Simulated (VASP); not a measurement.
Write the native input for VASP 6.6.1 that does the following.

```
Task                   : dielectric tensor
Functional             : r2SCAN
Potentials or basis    : VASP PAW PBE potentials, release 64 (Pb_d, O)
Cutoff                 : 520 eV
k mesh                 : 6 × 6 × 4
Occupations            : gaussian, width 0.01 eV
Spin                   : no spin polarisation
Dipole correction      : no
Further INCAR settings : ALGO = Normal; EDIFF = 1e-08
```

The structure of PbO lies in POSCAR:

```
PbO
1.0
    4.1968627715      0.0000000000      0.0000000000
   -2.0984313858      3.6345897763      0.0000000000
    0.0000000000      0.0000000000      5.6222891698
Pb O
2 2
Direct
    0.3333333333      0.6666666667     -0.0195315528
    0.6666666667      0.3333333333      0.4804684472
    0.3333333333      0.6666666667      0.3945315528
    0.6666666667      0.3333333333      0.8945315528
```

These files were run (other wordings do the same):

INCAR

```
SYSTEM = PbO
ALGO = Normal ; EDIFF = 1E-8
ENCUT = 520 ; ISIF = 2
ISMEAR = 0 ; LASPH = .True.
LCALCEPS = .True. ; LCHARG = .False.
LMIXTAU = .True. ; LREAL = .False.
LWAVE = .False. ; METAGGA = R2SCAN
NELM = 80 ; PREC = Accurate
SIGMA = 0.01
```

KPOINTS

```
k-points
0
Gamma
  6 6 4
  0 0 0
```

Potentials or basis: VASP PAW PBE potentials, release 64 (Pb_d, O).

The run is started by

```bash
$ cat potpaw_PBE.64/Pb_d/POTCAR potpaw_PBE.64/O/POTCAR > POTCAR
$ mpirun -np 1 vasp_std > vasp.out
```

It gave:

```json
{"Band gap on the k mesh": "2.04 eV (least direct gap 2.33 eV)", "Electronic dielectric tensor (diagonal)": "6.53, 6.53, 6.66", "Born charges (mean of the diagonal)": "Pb +2.60; O -2.60 e"}
```

Caveat: the structure was generated, so it needn't be the stable form of PbO; spin-orbit coupling is left out, which moves the levels of the heavy elements.

Run time: 31 min on 1 thread of Intel(R) Xeon(R) 6975P-C (Granite Rapids) (shared host), peak memory 0.69 GiB.

A closer look at the VASP input:

The output of the VASP run above holds a warning:

```
One or more components of EFIELD_PEAD are too large for comfort. In
all probability, you are too near to the onset of Zener tunneling.
Possible SOLUTIONS:
) Choose a smaller electric field.
) Use a less dense grid of k-points.
```

The finite field is too strong for this gap and k mesh. Near the onset of Zener tunnelling the polarised state is no longer stable, and the response needn't be linear. A weaker field also needs a tight EDIFF, as the signal shrinks with it.

So the calculation was run again with this line in the INCAR, and nothing else changed:

```
EFIELD_PEAD = 0.002 0.002 0.002
```

The warning no longer appears.

|  | first run | second run |
| --- | --- | --- |
| electronic dielectric constant, mean of the diagonal | 6.57 | 6.60 |
| largest Born charge in size, mean of the diagonal (e) | 2.60 | 2.64 |

With the change the largest Born charge rises by 0.04 e. The weaker field's signal is nearer the noise of the electronic convergence, so the difference is a guide to the uncertainty rather than a correction.

Both runs used VASP 6.6.1, the later one in a build with local bug fixes that don't change this comparison. The second took 43 min on one core of an Intel Xeon Platinum 8259CL, on a shared host.
